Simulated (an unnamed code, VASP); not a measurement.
# AlP in two plane-wave programs, part 2 of 2

One calculation is typed for both programs; each brings its own data sets. How far apart do they land? The cell is taken from a series of runs on this material, whose earlier steps may have relaxed, scaled, displaced or heated it; both programs get it as it stands.

VASP 6.6.1 and the unnamed code.

So far: The structure; the unnamed code: dielectric response, LDA.

**3. VASP: dielectric response, LDA**

Level of this step: LDA; plane waves and PAW (Al, P) (VASP).

The same cell, functional (in two slightly different forms) and mesh now go to VASP, with its own data sets.

Lines of VASP's logs that name or quote its potential files are left out.

INCAR reads:

```
SYSTEM = AlP
PREC = Accurate
ENCUT = 400
EDIFF = 1E-08
NELM = 120
ISMEAR = 0
SIGMA = 0.01
LREAL = .FALSE.
ALGO = Normal
GGA = CA
NBANDS = 14
LORBIT = 11
LWAVE = .FALSE.
LCHARG = .FALSE.
ISIF = 2
LEPSILON = .TRUE.
LASPH = .TRUE.
GGA_COMPAT = .FALSE.
```

POSCAR reads:

```
AlP
1.0
    3.8634827889      0.0000000000      0.0000000000
   -1.9317413945      3.3458742423      0.0000000000
    0.0000000000      0.0000000000      6.3414431500
Al P
2 2
Direct
    0.3333333333      0.6666666667      0.0000690000
    0.6666666667      0.3333333333      0.5000690000
    0.3333333333      0.6666666667      0.3749310000
    0.6666666667      0.3333333333      0.8749310000
```

KPOINTS reads:

```
Automatic mesh
0
Gamma
6 6 4
0 0 0
```

Potentials, in the order of the species: Al and P (LDA family, release 64).

Launch:

```sh
> mpirun -np 1 vasp_std
```

Numbers of over 12 decimals in the logs are rounded to 6 here.

Log:

```text
[banner, memory and clock lines left out]
running    1 mpi-ranks, on    1 nodes
 distrk:  each k-point on    1 cores,    1 groups
 distr:  one band on    1 cores,    1 groups

 POSCAR found type information on POSCAR AlP
 POSCAR found :  2 types and       4 ions
 LDA part: xc-table for (Slater(with rela. corr.)+CA(PZ))
 , standard interpolation
 POSCAR, INCAR and KPOINTS ok, starting setup
 FFT: planning ... GRIDC
 FFT: planning ... GRID_SOFT
 FFT: planning ... GRID
 WAVECAR not read
 entering main loop
       N       E                     dE             d eps       ncg     rms          rms(c)
DAV:   1     0.274545380679E+02    0.27455E+02   -0.50929E+03   588   0.749E+02
DAV:   2    -0.212111652159E+02   -0.48666E+02   -0.45027E+02   830   0.127E+02
DAV:   3    -0.236234239190E+02   -0.24123E+01   -0.24001E+01   816   0.279E+01
DAV:   4    -0.236541250496E+02   -0.30701E-01   -0.30696E-01   702   0.408E+00
DAV:   5    -0.236547731225E+02   -0.64807E-03   -0.64799E-03   816   0.552E-01    0.651E+00
DAV:   6    -0.229307847772E+02    0.72399E+00   -0.10689E+00   648   0.479E+00    0.407E+00
DAV:   7    -0.228027800113E+02    0.12800E+00   -0.39022E-01   756   0.295E+00    0.180E+00
DAV:   8    -0.227934297363E+02    0.93503E-02   -0.35637E-02   666   0.102E+00    0.276E-01
DAV:   9    -0.227929808728E+02    0.44886E-03   -0.21809E-03   714   0.278E-01    0.733E-02
DAV:  10    -0.227930184982E+02   -0.37625E-04   -0.87411E-05   742   0.578E-02    0.148E-02
DAV:  11    -0.227930179102E+02    0.58801E-06   -0.16589E-05   738   0.213E-02    0.196E-02
DAV:  12    -0.227930170328E+02    0.87735E-06   -0.44197E-06   732   0.105E-02    0.335E-03
DAV:  13    -0.227930170053E+02    0.27534E-07   -0.20224E-07   726   0.284E-03    0.111E-03
DAV:  14    -0.227930170054E+02   -0.97884E-10   -0.89605E-09   522   0.591E-04
   1 F= -.22793017E+02 E0= -.22793017E+02  d E =-.103699E-18
 Linear response reoptimize wavefunctions to high precision
DAV:   1    -0.227930170044E+02    0.98896E-09   -0.52333E-09   714   0.390E-04
DAV:   2    -0.227930170044E+02    0.95497E-11   -0.19148E-10   360   0.960E-05
 Linear response G [H, r] |phi>, progress :
  Direction:   1
       N       E                     dE             d eps       ncg     rms
RMM:   1    -0.681217474581E+02   -0.68122E+02    0.12863E+02  1493   0.624E+01
RMM:   2    -0.506045733788E+02    0.17517E+02   -0.90449E+00  1029   0.176E+01
RMM:   3    -0.506322299689E+02   -0.27657E-01   -0.30292E-01  1043   0.330E+00
RMM:   4    -0.506315691823E+02    0.66079E-03   -0.80773E-03  1076   0.569E-01
RMM:   5    -0.506316794895E+02   -0.11031E-03   -0.34566E-04  1096   0.109E-01
RMM:   6    -0.506316882655E+02   -0.87760E-05   -0.18381E-05  1129   0.242E-02
RMM:   7    -0.506316887354E+02   -0.46985E-06   -0.67783E-07  1120   0.543E-03
RMM:   8    -0.506316889237E+02   -0.18831E-06   -0.24730E-06  1143   0.151E-03
RMM:   9    -0.506316890234E+02   -0.99730E-07    0.23673E-05  1054   0.615E-04
RMM:  10    -0.506316890428E+02   -0.19349E-07   -0.12297E-05   785   0.413E-04
RMM:  11    -0.506316889957E+02    0.47106E-07    0.35142E-05   660   0.371E-04
RMM:  12    -0.506316890012E+02   -0.55012E-08   -0.48316E-06   588   0.367E-04
RMM:  13    -0.506316890007E+02    0.48139E-09    0.37689E-06   541   0.363E-04
RMM:  14    -0.506316889463E+02    0.54376E-07    0.79132E-06   478   0.363E-04
 Linear response G [H, r] |phi>, progress :
  Direction:   2
       N       E                     dE             d eps       ncg     rms
RMM:   1    -0.885853668112E+02   -0.88585E+02   -0.99290E+01  1448   0.611E+01
RMM:   2    -0.667654045495E+02    0.21820E+02   -0.84742E+00  1019   0.177E+01
RMM:   3    -0.668271043094E+02   -0.61700E-01   -0.26421E-01  1034   0.316E+00
RMM:   4    -0.668272129098E+02   -0.10860E-03   -0.76364E-03  1076   0.552E-01
RMM:   5    -0.668273016305E+02   -0.88721E-04   -0.29984E-04  1091   0.104E-01
RMM:   6    -0.668273074619E+02   -0.58315E-05   -0.20842E-05  1109   0.227E-02
RMM:   7    -0.668273077003E+02   -0.23837E-06   -0.93246E-06  1120   0.494E-03
RMM:   8    -0.668273078714E+02   -0.17107E-06   -0.30145E-05  1125   0.130E-03
RMM:   9    -0.668273076830E+02    0.18840E-06   -0.25618E-05  1042   0.482E-04
RMM:  10    -0.668273077573E+02   -0.74315E-07   -0.43983E-05   773   0.293E-04
RMM:  11    -0.668273077503E+02    0.69590E-08   -0.91099E-06   606   0.257E-04
RMM:  12    -0.668273077485E+02    0.18045E-08    0.20541E-07   564   0.254E-04
RMM:  13    -0.668273077357E+02    0.12830E-07   -0.34937E-07   501   0.255E-04
RMM:  14    -0.668273077512E+02   -0.15523E-07   -0.43781E-05   424   0.256E-04
 Linear response G [H, r] |phi>, progress :
  Direction:   3
       N       E                     dE             d eps       ncg     rms
RMM:   1    -0.866558673170E+02   -0.86656E+02   -0.46127E+01  1408   0.609E+01
RMM:   2    -0.571215252678E+02    0.29534E+02   -0.93885E+00   980   0.170E+01
RMM:   3    -0.571662093232E+02   -0.44684E-01   -0.27763E-01  1012   0.310E+00
RMM:   4    -0.571664979954E+02   -0.28867E-03   -0.66167E-03  1031   0.513E-01
RMM:   5    -0.571666230710E+02   -0.12508E-03   -0.16677E-04  1044   0.101E-01
RMM:   6    -0.571666456475E+02   -0.22576E-04    0.17951E-05  1078   0.217E-02
RMM:   7    -0.571666488680E+02   -0.32205E-05    0.25669E-06  1078   0.490E-03
[...]
RMM:   7    -0.154972867836E+01    0.16903E-08   -0.25602E-08   863   0.154E-04
 change of polarisation eV/A/(eV/A) component  1 :     3.099    -1.722    -0.405
 dielectric tensor                  component  1 :     7.842    -3.801    -0.893
 Linear response to external field (no local field effect), progress :
  Direction:   2
       N       E                     dE             d eps       ncg     rms          rms(c)
RMM:   1    -0.242798256732E+01   -0.24280E+01   -0.10802E+01  1192   0.517E+00
RMM:   2    -0.251084374311E+01   -0.82861E-01   -0.43631E-02   998   0.108E+00
RMM:   3    -0.251146323673E+01   -0.61949E-03   -0.87575E-04  1021   0.130E-01
RMM:   4    -0.251147653779E+01   -0.13301E-04   -0.24265E-05  1055   0.206E-02
RMM:   5    -0.251147705982E+01   -0.52202E-06   -0.10376E-06  1071   0.325E-03
RMM:   6    -0.251147708898E+01   -0.29161E-07   -0.58627E-08  1053   0.634E-04
RMM:   7    -0.251147709014E+01   -0.11643E-08    0.21232E-09   842   0.144E-04
 change of polarisation eV/A/(eV/A) component  2 :    -1.722     5.023    -0.335
 dielectric tensor                  component  2 :    -3.801    12.088    -0.739
 Linear response to external field (no local field effect), progress :
  Direction:   3
       N       E                     dE             d eps       ncg     rms          rms(c)
RMM:   1    -0.184094884574E+01   -0.18409E+01   -0.78265E+00  1147   0.460E+00
RMM:   2    -0.190632112435E+01   -0.65372E-01   -0.31193E-02   972   0.913E-01
RMM:   3    -0.190668261071E+01   -0.36149E-03   -0.53823E-04   978   0.109E-01
RMM:   4    -0.190668799779E+01   -0.53871E-05   -0.12039E-05  1013   0.166E-02
RMM:   5    -0.190668815250E+01   -0.15471E-06   -0.34970E-07  1039   0.256E-03
RMM:   6    -0.190668815435E+01   -0.18553E-08   -0.21204E-08  1001   0.480E-04
 change of polarisation eV/A/(eV/A) component  3 :    -0.404    -0.334     3.813
 dielectric tensor                  component  3 :    -0.893    -0.738     9.418
 Linear response to external field, progress :
  Direction:   1
       N       E                     dE             d eps       ncg     rms          rms(c)
RMM:   1    -0.196164232450E+01   -0.19616E+01   -0.85179E+00  2664   0.486E+00
RMM:   2    -0.203003643205E+01   -0.68394E-01   -0.36335E-02  2210   0.101E+00    0.212E+00
RMM:   3    -0.190137482407E+01    0.12866E+00   -0.14871E-01  2228   0.155E+00    0.109E+00
RMM:   4    -0.193561764782E+01   -0.34243E-01   -0.10377E-01  2282   0.135E+00    0.293E-01
RMM:   5    -0.196362712109E+01   -0.28009E-01   -0.55178E-03  2285   0.409E-01    0.571E-02
RMM:   6    -0.196420340302E+01   -0.57628E-03   -0.22818E-04  2380   0.790E-02    0.312E-02
RMM:   7    -0.196546995658E+01   -0.12666E-02   -0.12011E-04  2373   0.488E-02    0.128E-02
RMM:   8    -0.196561450694E+01   -0.14455E-03   -0.13427E-05  2300   0.194E-02    0.209E-03
RMM:   9    -0.196556496311E+01    0.49544E-04    0.25638E-05  2492   0.498E-03    0.500E-04
RMM:  10    -0.196561396529E+01   -0.49002E-04   -0.99850E-07  2402   0.138E-03    0.154E-04
RMM:  11    -0.196560985497E+01    0.41103E-05   -0.22110E-06  2433   0.392E-04    0.803E-05
RMM:  12    -0.196561215799E+01   -0.23030E-05   -0.85412E-08  2179   0.146E-04    0.244E-05
RMM:  13    -0.196561227448E+01   -0.11650E-06    0.12218E-07  1739   0.746E-05    0.911E-06
 change of polarisation eV/A/(eV/A) component  1 :     3.684    -0.673     0.000
 dielectric tensor                  component  1 :     9.131    -1.486     0.000
 Linear response to external field, progress :
  Direction:   2
       N       E                     dE             d eps       ncg     rms          rms(c)
RMM:   1    -0.196379972124E+01   -0.19638E+01   -0.85394E+00  2691   0.478E+00
RMM:   2    -0.203005746018E+01   -0.66258E-01   -0.35955E-02  2216   0.990E-01    0.212E+00
RMM:   3    -0.190172977204E+01    0.12833E+00   -0.15118E-01  2216   0.155E+00    0.108E+00
RMM:   4    -0.193580300982E+01   -0.34073E-01   -0.10557E-01  2272   0.135E+00    0.293E-01
RMM:   5    -0.196375624432E+01   -0.27953E-01   -0.55704E-03  2282   0.410E-01    0.569E-02
RMM:   6    -0.196426110438E+01   -0.50486E-03   -0.22710E-04  2394   0.807E-02    0.299E-02
RMM:   7    -0.196544916479E+01   -0.11881E-02   -0.12016E-04  2408   0.475E-02    0.126E-02
RMM:   8    -0.196561327783E+01   -0.16411E-03   -0.89862E-06  2324   0.189E-02    0.201E-03
RMM:   9    -0.196556812192E+01    0.45156E-04    0.14585E-05  2459   0.451E-03    0.446E-04
RMM:  10    -0.196561353135E+01   -0.45409E-04   -0.15841E-05  2405   0.117E-03    0.134E-04
RMM:  11    -0.196561041164E+01    0.31197E-05   -0.21294E-06  2419   0.336E-04    0.650E-05
RMM:  12    -0.196561199535E+01   -0.15837E-05   -0.18551E-06  2106   0.123E-04    0.210E-05
RMM:  13    -0.196561220844E+01   -0.21309E-06    0.34608E-08  1563   0.669E-05    0.703E-06
 change of polarisation eV/A/(eV/A) component  2 :    -1.059     3.684    -0.000
 dielectric tensor                  component  2 :    -2.338     9.131    -0.000
 Linear response to external field, progress :
  Direction:   3
       N       E                     dE             d eps       ncg     rms          rms(c)
RMM:   1    -0.184094884574E+01   -0.18409E+01   -0.78265E+00  1147   0.460E+00
RMM:   2    -0.190632108487E+01   -0.65372E-01   -0.31192E-02   972   0.913E-01    0.209E+00
RMM:   3    -0.178371560526E+01    0.12261E+00   -0.14919E-01   950   0.152E+00    0.107E+00
RMM:   4    -0.181651879006E+01   -0.32803E-01   -0.10452E-01   983   0.133E+00    0.286E-01
RMM:   5    -0.184287006751E+01   -0.26351E-01   -0.50479E-03   970   0.388E-01    0.524E-02
RMM:   6    -0.184347342379E+01   -0.60336E-03   -0.23293E-04  1039   0.800E-02    0.242E-02
RMM:   7    -0.184441980840E+01   -0.94638E-03   -0.54331E-05  1037   0.317E-02    0.953E-03
RMM:   8    -0.184459334686E+01   -0.17354E-03   -0.92094E-06  1016   0.137E-02    0.131E-03
RMM:   9    -0.184459496122E+01   -0.16144E-05   -0.14066E-07  1036   0.279E-03    0.447E-04
RMM:  10    -0.184461460346E+01   -0.19642E-04    0.27827E-07  1067   0.580E-04    0.121E-04
RMM:  11    -0.184460770420E+01    0.68993E-05    0.53124E-07  1085   0.314E-04    0.708E-05
RMM:  12    -0.184460948685E+01   -0.17827E-05    0.10753E-06   944   0.147E-04    0.213E-05
RMM:  13    -0.184460922619E+01    0.26066E-06   -0.14183E-11   465   0.556E-05    0.511E-06
 change of polarisation eV/A/(eV/A) component  3 :    -0.394    -0.324     3.451
 dielectric tensor                  component  3 :    -0.870    -0.715     8.618
 Born effective charges drift removed
```

From OUTCAR (step 3):

```text
ion  position               nearest neighbor table
   1  0.333  0.667  0.000-   4 2.37   4 2.37   4 2.37   3 2.38
   2  0.667  0.333  0.500-   3 2.37   3 2.37   3 2.37   4 2.38
   3  0.333  0.667  0.375-   2 2.37   2 2.37   2 2.37   1 2.38
   4  0.667  0.333  0.875-   1 2.37   1 2.37   1 2.37   2 2.38

  LATTYP: Found a hexagonal cell.
 ALAT       =     3.8634827889
 C/A-ratio  =     1.6413799405

 Subroutine GETGRP returns: Found 12 space group operations
 (whereof  6 operations were pure point group operations)

The static configuration has the point symmetry C_3v.
 The point group associated with its full space group is C_6v.

 Found     21 irreducible k-points:

   k-points           NKPTS =     21   k-points in BZ     NKDIM =     21   number of bands    NBANDS=     14

   dimension x,y,z NGX =    28 NGY =   28 NGZ =   42
   dimension x,y,z NGXF=    56 NGYF=   56 NGZF=   84

   ENCUT  =  400.0 eV  29.40 Ry    5.42 a.u.   6.30  6.30 10.34*2*pi/ulx,y,z

   NELECT =      16.0000    total number of electrons

 k-points in reciprocal lattice and weights: Automatic mesh
   0.00000000  0.00000000  0.00000000       0.007
   0.16666667  0.00000000  0.00000000       0.042
   0.33333333 -0.00000000  0.00000000       0.042
   0.50000000 -0.00000000  0.00000000       0.021
   0.16666667  0.16666667  0.00000000       0.042
   0.33333333  0.16666667  0.00000000       0.083
   0.33333333  0.33333333  0.00000000       0.014
   0.00000000  0.00000000  0.25000000       0.014
   0.16666667  0.00000000  0.25000000       0.083
[...]
0.33333333  0.16666667  0.50000000       0.083
   0.33333333  0.33333333  0.50000000       0.014

 average (electrostatic) potential at core
       1 -73.3748       2 -73.3748       3 -83.8248       4 -83.8248

  Total       -0.9128496     -0.9128496     -0.9287486      0.0000000      0.0000000      0.0000000
  in kB      -17.8415717    -17.8415717    -18.1523158      0.0000000      0.0000000      0.0000000
  external PRESSURE =     -17.9451531 kB  Pullay stress =       0.0000000 kB

  energy-cutoff  :      400.00
  volume of cell :       81.97
      direct lattice vectors                 reciprocal lattice vectors
     3.863482789  0.000000000  0.000000000     0.258833818  0.149437774  0.000000000
    -1.931741394  3.345874242  0.000000000     0.000000000  0.298875549  0.000000000
     0.000000000  0.000000000  6.341443150     0.000000000  0.000000000  0.157692812

 POSITION                                       TOTAL-FORCE (eV/Angst)
 -----------------------------------------------------------------------------------
     -0.00000      2.23058      0.00044         0.000000      0.000000     -0.003538
      1.93174      1.11529      3.17116         0.000000     -0.000000     -0.003538
     -0.00000      2.23058      2.37760         0.000000     -0.000000      0.003538
      1.93174      1.11529      5.54833        -0.000000      0.000000      0.003538
 -----------------------------------------------------------------------------------
    total drift:                               -0.000000      0.000000      0.000044

 MACROSCOPIC STATIC DIELECTRIC TENSOR (including local field effects in DFT)
 ------------------------------------------------------
           9.131166    -0.000000     0.000000
          -0.000000     9.131166     0.000000
           0.000000    -0.000000     8.618357
 ------------------------------------------------------

 PIEZOELECTRIC TENSOR (including local field effects)  for field in x, y, z        (C/m^2)
          XX          YY          ZZ          XY          YZ          ZX
  --------------------------------------------------------------------------------
  x    -0.00000     0.00000     0.00000    -0.00000    -0.00000     0.38837
  y     0.00000     0.00000    -0.00000     0.00000     0.38837    -0.00000
  z     0.36747     0.36747    -0.71959    -0.00000     0.00000     0.00000

 BORN EFFECTIVE CHARGES (including local field effects) (in |e|, cummulative output)
 ---------------------------------------------------------------------------------
 ion    1
    1     2.24255    -0.00000     0.00000
    2    -0.00000     2.24255    -0.00000
    3     0.00000    -0.00000     2.32927
 ion    2
    1     2.24255    -0.00000    -0.00000
    2    -0.00000     2.24255     0.00000
    3    -0.00000     0.00000     2.32927
 ion    3
    1    -2.24255     0.00000    -0.00000
    2     0.00000    -2.24255     0.00000
    3     0.00000     0.00000    -2.32927
 ion    4
    1    -2.24255     0.00000    -0.00000
    2     0.00000    -2.24255     0.00000
    3     0.00000     0.00000    -2.32927
```

**4. Differences**

Known differences besides the potentials themselves: the two LDA forms differ slightly; fixed occupations in the unnamed code, narrow Gaussian smearing in VASP; VASP's response is taken on the typed mesh, the unnamed code refines its own for the field response alone; the cutoff is 420 eV in the unnamed code and 400 eV in VASP; VASP's log shows a relativistic correction to its local exchange, the unnamed code's none. Total energies have different zeros and are not compared.

Both answers:

| quantity | unnamed code | VASP | difference |
| --- | --- | --- | --- |
| ε∞ xx | 8.32 | 9.13 | -8.90 % |
| ε∞ yy | 8.32 | 9.13 | -8.90 % |
| ε∞ zz | 8.69 | 8.62 | +0.82 % |

**5. Outcome**

- difference in ε∞ xx (dielectric response, LDA): -8.9 %

In words: The difference in ε∞ xx is -8.9 % (dielectric response, LDA), beyond the 5 % picked in this series as the mark of a large difference. What causes the difference of the dielectric response, LDA pair stays open here. How closely two codes agree says nothing of how well the functional describes the real material.

**Correction: too coarse a k mesh for the dielectric tensor**

The dielectric tensor of VASP's dielectric run in step 3 comes from a 6×6×4 mesh. It converges far more slowly with the k mesh than the energy does, because the transitions with the least energy weigh most and often lie in a small part of the zone. VASP doesn't warn of that, so only denser meshes can show it.

The rerun has a denser mesh. Changes to INCAR:

```diff
+KPAR = 8
```

KPOINTS:

```
Automatic mesh
0
Gamma
18 18 12
0 0 0
```

KPAR shares the k points among the ranks. Before and after:

| run | k mesh | ε∞ xx | ε∞ zz | Born charge xx of the first Al (e) | Born charge xx of the first P (e) |
| --- | --- | --- | --- | --- | --- |
| first run | 6×6×4 | 9.131 | 8.618 | 2.243 | -2.243 |
| the same again | 6×6×4 | 9.131 | 8.618 | 2.243 | -2.243 |
| test | 9×9×6 | 8.438 | 8.707 | 2.176 | -2.176 |
| test | 12×12×8 | 8.346 | 8.703 | 2.170 | -2.170 |
| rerun | 18×18×12 | 8.333 | 8.702 | 2.169 | -2.169 |

The last step of the series changes these results by at most 0.013 in ε∞ and 0.001 e, which is about how well the rerun is converged in this setting. The first run was on 1 MPI rank of Intel Xeon Platinum 8488C (Sapphire Rapids), shared host. The new runs used another build of VASP 6.6.1, on 8 MPI ranks of AMD EPYC (Zen 4) in a virtual machine, shared host.

ε∞ xx goes from 9.131 to 8.333 (-8.7 %), the Born charge xx of the first Al goes from 2.243 to 2.169 e (-3.3 %) and the Born charge xx of the first P goes from -2.243 to -2.169 e (-3.3 %). The new values replace the first ones. The other numbers above are still those of the first settings.

Beside the unnamed code, whose run is unchanged and keeps its own mesh (differences are the unnamed code less VASP):

| quantity | unnamed code | VASP, first | VASP, rerun | difference, first | difference, rerun |
| --- | --- | --- | --- | --- | --- |
| ε∞ xx | 8.319 | 9.131 | 8.333 | -0.813 | -0.015 |
| ε∞ zz | 8.689 | 8.618 | 8.702 | +0.070 | -0.013 |

The rerun lies closer to the unnamed code in every row, so VASP's set-up was at least part of the first difference there.

[Lines on the potential files, build, host, timing and source positions are cut from VASP's logs without a mark.]

[Logs are printed without paths, hosts, clocks, repeated set-up lines and the standing remarks that a program may print on its own settings, such as how far it seeks lower states.]

[Hosts, paths, dates, database ids (printed as entryN), source tags and the programs' standing remarks are cut or masked in the printed files.]

[VASP runs that did not converge can be left out without a line of their own.]
